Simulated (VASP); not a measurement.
# Re (an interface model) in VASP: a series of runs

The runs below take Re (an interface model) through relaxation of the atoms, single point, with PBE.

Everything below comes from runs of VASP 6.6.1. Logs are shortened: lines on timing, memory, paths and dates and some standing lists are left out, and cuts for length are marked.

## 1. The structure

The cell holds a interface, 8 atoms: a = 2.776 Å, b = 2.776 Å, c = 17.902 Å, α = 90.00°, β = 90.00°, γ = 120.00°.

The cell was built by a generator and needn't be a form met in nature.

## 2. Relaxation of the atoms, PBE

The input, INCAR:

```
ALGO     = Normal         # electronic algorithm
EDIFF    = 1E-7           # SCF threshold, eV
EDIFFG   = -0.01          # ionic threshold
ENCUT    = 520            # plane-wave cutoff, eV
GGA      = PE             # functional
IBRION   = 2              # ionic algorithm
ISIF     = 2              # what is computed and relaxed
ISMEAR   = 1              # smearing method
KPAR     = 2            
LASPH    = T              # aspherical terms in the spheres
LCHARG   = F              # write CHGCAR
LREAL    = F              # projectors in reciprocal space
LWAVE    = F              # write WAVECAR
NELM     = 120            # most SCF steps
NSW      = 90             # ionic steps
PREC     = Accurate       # precision mode
SIGMA    = 0.1            # smearing width, eV
```

The input, KPOINTS:

```
k-points
0
Gamma
  19 19 5
```

The input, POSCAR:

```
Re
1.0
    2.7757631600      0.0000000000      0.0000000000
   -1.3878815800      2.4038813900      0.0000000000
    0.0000000000      0.0000000000     17.9016609400
Re
8
Direct
    0.0000000000      0.0000000000      0.0000000000
    0.3333330000      0.6666670000      0.1250000000
    0.0000000000      0.0000000000      0.2500000000
    0.3333330000      0.6666670000      0.3750000000
    0.6666670000      0.3333330000      0.5000000000
    0.3333330000      0.6666670000      0.6250000000
    0.6666670000      0.3333330000      0.7500000000
    0.3333330000      0.6666670000      0.8750000000
```

Potentials or basis: VASP PAW PBE potentials, release 64 (Re).

Started as:

```
$ cat potpaw_PBE.64/Re/POTCAR > POTCAR
$ mpirun -np 2 vasp_std > vasp.out
```

OUTCAR:

```text
EDIFF = 1E-7
   EDIFFG = -0.01
   ENCUT = 520
   GGA = PE
   IBRION = 2
   ISIF = 2
   ISMEAR = 1
   LASPH = T
   LREAL = F
   NELM = 120
   NSW = 90
   PREC = Accurate

 ion  position               nearest neighbor table
   1  0.000  0.000  0.000-   2 2.75   8 2.75   2 2.75   8 2.75   2 2.75   8 2.75
   2  0.333  0.667  0.125-   1 2.75   3 2.75   1 2.75   3 2.75   1 2.75   3 2.75
   3  0.000  0.000  0.250-   2 2.75   4 2.75   2 2.75   4 2.75   2 2.75   4 2.75
   4  0.333  0.667  0.375-   5 2.75   3 2.75   5 2.75   3 2.75   3 2.75   5 2.75
   5  0.667  0.333  0.500-   4 2.75   6 2.75   4 2.75   6 2.75   4 2.75   6 2.75
   6  0.333  0.667  0.625-   5 2.75   7 2.75   5 2.75   7 2.75   5 2.75   7 2.75
   7  0.667  0.333  0.750-   6 2.75   8 2.75   6 2.75   8 2.75   6 2.75   8 2.75
   8  0.333  0.667  0.875-   7 2.75   1 2.75   7 2.75   1 2.75   1 2.75   7 2.75

  LATTYP: Found a hexagonal cell.
 ALAT       =     2.7757631600
 C/A-ratio  =     6.4492753553

  Lattice vectors:

 A1 = (   2.7757631600,   0.0000000000,   0.0000000000)
 A2 = (  -1.3878815800,   2.4038813900,   0.0000000000)
 A3 = (   0.0000000000,   0.0000000000,  17.9016609400)

Analysis of symmetry for initial positions (statically):
=====================================================================
 Subroutine PRICEL returns:
 Original cell was already a primitive cell.

 Routine SETGRP: Setting up the symmetry group for a
 hexagonal supercell.

 Subroutine GETGRP returns: Found 24 space group operations
 (whereof  6 operations were pure point group operations)
 out of a pool of 24 trial point group operations.

The static configuration has the point symmetry C_3v.
 The point group associated with its full space group is D_6h.

Analysis of symmetry for dynamics (positions and initial velocities):
=====================================================================
 Subroutine PRICEL returns:
 Original cell was already a primitive cell.

 Routine SETGRP: Setting up the symmetry group for a
 hexagonal supercell.

 Subroutine GETGRP returns: Found 24 space group operations
 (whereof  6 operations were pure point group operations)
 out of a pool of 24 trial point group operations.

The dynamic configuration has the point symmetry C_3v.
 The point group associated with its full space group is D_6h.

 Subroutine INISYM returns: Found 24 space group operations
 (whereof  6 operations are pure point group operations),
 and found     1 'primitive' translations

[... 114 lines left out ...]
   POTIM  = 0.5000    time-step for ionic-motion
   TEBEG  =    0.0;   TEEND  =   0.0 temperature during run
   PSTRESS=    0.0 pullay stress
   NELECT =      56.0000    total number of electrons
   NUPDOWN=      -1.0000    fix difference up-down
   EMIN   =  10.00;   EMAX   =-10.00  energy-range for DOS
   EFERMI =   0.00;   METHOD = LEGACY
   ISMEAR =     1;   SIGMA  =   0.10  broadening in eV -4-tet -1-fermi 0-gaus
   EFERMI_NEDOS =   21; number of points for ismear=-14 and -15
   IALGO  =     38    algorithm
   IMIX   =      4    mixing-type and parameters
     AMIX     =   0.40;   BMIX     =  1.00
     AMIX_MAG =   1.60;   BMIX_MAG =  1.00
  volume/ion in A,a.u.               =      14.93       100.76
  Fermi-wavevector in a.u.,A,eV,Ry     =   1.271768  2.403293 22.005982  1.617394
  Thomas-Fermi vector in A             =   2.404683
   LORBIT       =      0    0 simple, 1 ext, 2 COOP (PROOUT), +10 PAW based schemes
   GGA     = PE    functional components
   LHFCALC =     F    Hartree Fock is set to
   AEXX    =    0.0000 exact exchange contribution
   IVDW    =     0    specifies the selected vdW correction
   LEPSILON=     F    determine dielectric tensor
   LRPA    =     F    only Hartree local field effects (RPA)
 conjugate gradient relaxation of ions
 non-spin polarized calculation
 Methfessel and Paxton  Order N= 1 SIGMA  =   0.10
  energy-cutoff  :      520.00
  volume of cell :      119.45
 maximum number of plane-waves:      3240
 NGX is ok and might be reduce to    24
   NGX = 11   NGY = 11   NGZ = 67

 number of electron      55.9999998 magnetization

 Free energy of the ion-electron system (eV)
  ---------------------------------------------------
  ext. energy  EPLUGINS =         0.00000000
  ---------------------------------------------------
  free energy    TOTEN  =       -99.37468378 eV

  energy without entropy =      -99.37552815  energy(sigma->0) =      -99.37496523

 E-fermi :   7.7573     XC(G=0): -13.6495

 val. band max:        7.7537895562   @ k =   0.4737   0.0526   0.2000
 cond. band min:       7.7642558113   @ k =   0.3158   0.2632   0.0000
 fundamental gap:      0.0104662551
 Fermi energy:         7.7572974479

 k-point     1 :       0.0000    0.0000    0.0000
  band No.  band energies     occupation
      1      -2.0607      2.00000
      2      -1.3851      2.00000
      3      -1.3220      2.00000
      4       0.2495      2.00000
      5       0.2901      2.00000
      6       1.1416      2.00000
[... 853 lines left out ...]
     32       9.5896     -0.00000
     33      10.0829      0.00000

 [... further k-points ...]

------------------------ aborting loop because EDIFF is reached ----------------------------------------

  FORCE on cell =-STRESS in cart. coord.  units (eV):
  Direction    XX          YY          ZZ          XY          YZ          ZX
  --------------------------------------------------------------------------------------
  -------------------------------------------------------------------------------------
  Total       -0.1581411     -0.1581411      0.0806353     -0.0000000      0.0000000      0.0000000
  in kB       -2.1211270     -2.1211270      1.0815515     -0.0000000      0.0000000      0.0000000
  external PRESSURE =      -1.0535675 kB  Pullay stress =       0.0000000 kB

 VOLUME and BASIS-vectors are now :
 -----------------------------------------------------------------------------
  energy-cutoff  :      520.00
  volume of cell :      119.45
      direct lattice vectors                 reciprocal lattice vectors
     2.775763160  0.000000000  0.000000000     0.360261284  0.207996951  0.000000000
    -1.387881580  2.403881390  0.000000000     0.000000000  0.415993902  0.000000000
     0.000000000  0.000000000 17.901660940     0.000000000  0.000000000  0.055860738

 POSITION                                       TOTAL-FORCE (eV/Angst)
 -----------------------------------------------------------------------------------
      0.00000      0.00000      0.00000        -0.000000      0.000000      0.005321
     -0.00000      1.60259      2.23771        -0.000000      0.000000     -0.000000
      0.00000      0.00000      4.47542         0.000000      0.000000     -0.005321
     -0.00000      1.60259      6.71312         0.000000      0.000000     -0.000000
      1.38788      0.80129      8.95083         0.000000     -0.000000      0.005321
     -0.00000      1.60259     11.18854         0.000000     -0.000000     -0.000000
      1.38788      0.80129     13.42625         0.000000      0.000000     -0.005321
     -0.00000      1.60259     15.66395        -0.000000     -0.000000     -0.000000
 -----------------------------------------------------------------------------------
    total drift:                                0.000086     -0.000050      0.000000

  FREE ENERGIE OF THE ION-ELECTRON SYSTEM (eV)
  ---------------------------------------------------
  free  energy   TOTEN  =       -99.3746837754 eV

  energy  without entropy=      -99.3755281491  energy(sigma->0) =      -99.37496523

 reached required accuracy - stopping structural energy minimisation
```

Run time: 20 min. Hardware: 2 MPI ranks of Intel Xeon 6975P-C (Granite Rapids), shared host; peak memory 0.52 GiB.

Results:

```yaml
Free_energy: -99.3747 eV
Pressure_after_relaxing: -0.1 GPa
Largest_force_after_relaxing: 0.005 eV/Å
```

Forces in eV/Å, atoms in the order of the input:
```
Re   0.000  0.000  0.005
Re   0.000  0.000  0.000
Re   0.000  0.000 -0.005
Re   0.000  0.000  0.000
Re   0.000  0.000  0.005
Re   0.000  0.000  0.000
Re   0.000  0.000 -0.005
Re   0.000  0.000  0.000
```

Stress tensor (GPa, compression positive):
```
-0.21  0.00  0.00
 0.00 -0.21  0.00
 0.00  0.00  0.11
```

Final structure:
```
Re
1.0
     2.77576    0.00000    0.00000
    -1.38788    2.40388    0.00000
     0.00000    0.00000   17.90166
Re
8
Direct
  0.00000 0.00000 0.00000
  0.33333 0.66667 0.12500
  0.00000 0.00000 0.25000
  0.33333 0.66667 0.37500
  0.66667 0.33333 0.50000
  0.33333 0.66667 0.62500
  0.66667 0.33333 0.75000
  0.33333 0.66667 0.87500
```

Levels at points of the mesh, in eV from the Fermi level:
```csv
k point,band 26,band 27,band 28,band 29,band 30,band 31
"(0.00, 0.00, 0.00)",-1.08,-1.03,-1.02,-1.02,-0.95,-0.95
```

Caveat: the relaxation stopped at its first step, so nothing moved; the bands computed are all filled at some k points, so no gap is given.

## 3. Single point, PBE

The input, INCAR:

```
ALGO     = Normal         # electronic algorithm
EDIFF    = 1E-7           # SCF threshold, eV
ENCUT    = 520            # plane-wave cutoff, eV
GGA      = PE             # functional
ISIF     = 2              # what is computed and relaxed
ISMEAR   = 1              # smearing method
KPAR     = 2            
LASPH    = T              # aspherical terms in the spheres
LCHARG   = F              # write CHGCAR
LREAL    = F              # projectors in reciprocal space
LWAVE    = F              # write WAVECAR
NBANDS   = 38             # bands
NELM     = 100            # most SCF steps
PREC     = Accurate       # precision mode
SIGMA    = 0.1            # smearing width, eV
```

KPOINTS is that of step 2.

The input, POSCAR:

```
Re                                      
1.0
    2.7757631600      0.0000000000      0.0000000000
   -1.3878815800      2.4038813900      0.0000000000
    0.0000000000      0.0000000000     17.9016609400
  Re            
     8
Direct
     0.0000000000000000    0.0000000000000000    0.0000000000000000
     0.3333330000000032    0.6666669999999968    0.1250000000000000
     0.0000000000000000    0.0000000000000000    0.2500000000000000
     0.3333330000000032    0.6666669999999968    0.3750000000000000
     0.6666669999999968    0.3333330000000032    0.5000000000000000
     0.3333330000000032    0.6666669999999968    0.6250000000000000
     0.6666669999999968    0.3333330000000032    0.7500000000000000
     0.3333330000000032    0.6666669999999968    0.8750000000000000
```

Potentials or basis: VASP PAW PBE potentials, release 64 (Re).

Started as:

```
$ cat potpaw_PBE.64/Re/POTCAR > POTCAR
$ mpirun -np 2 vasp_std > vasp.out
```

It took 6.4 min on 2 MPI ranks of Intel Xeon 6975P-C (Granite Rapids), shared host; peak memory 0.53 GiB.

It converged, with:

| Property | Result |
| --- | --- |
| Free energy | -99.3755 eV |
| Pressure | -0.1 GPa |
| Largest force | 0.006 eV/Å |
| Band gap on the k mesh | none (metal or under the smearing width) |

Forces in eV/Å, atoms in the order of the input:
```
Re   0.000  0.000  0.006
Re   0.000  0.000  0.000
Re   0.000  0.000 -0.006
Re   0.000  0.000  0.000
Re   0.000  0.000  0.006
Re   0.000  0.000  0.000
Re   0.000  0.000 -0.006
Re   0.000  0.000  0.000
```

Stress tensor (GPa, compression positive):
```
-0.20  0.00  0.00
 0.00 -0.20  0.00
 0.00  0.00  0.09
```

Levels at points of the mesh, in eV from the Fermi level:
| k point | band 26 | band 27 | band 28 | band 29 | band 30 | band 31 |
| --- | --- | --- | --- | --- | --- | --- |
| (0.00, 0.00, 0.00) | -1.08 | -1.03 | -1.01 | -1.01 | -0.95 | -0.95 |

A closer look at the VASP input:

The output of one of the VASP runs behind these results (Re, PBE, 19×19×5 mesh) holds a warning:

```
Your highest band is occupied at some k-points! Unless you are
performing a calculation for an insulator or semiconductor, without
unoccupied bands, you have included TOO FEW BANDS!! Please increase
the parameter NBANDS in file INCAR to ensure that the highest band
is unoccupied at all k-points. It is always recommended to include
a few unoccupied bands to accelerate the convergence of
molecular-dynamics runs (even for insulators or semiconductors),
since the presence of unoccupied bands improves wavefunction
prediction and helps to suppress 'band-crossings'.
```

With 33 bands the highest one wasn't always empty. A run without an empty band can't tell whether further states should be occupied, and if they should, its results are off.

So the calculation was run again with this line in the INCAR, all else as before:

```
NBANDS = 47
```

The warning no longer appears.

|  | first run | second run |
| --- | --- | --- |
| energy per atom, σ → 0 (eV) | -12.4219 | -12.4220 |
| pressure (GPa) | -0.11 | -0.11 |

Here the values hardly move, which could only be known by checking.

Both runs used VASP 6.6.1, the later one in a build with local bug fixes. The second took 25 min on one core of an Intel Xeon Platinum 8375C, on a shared host.
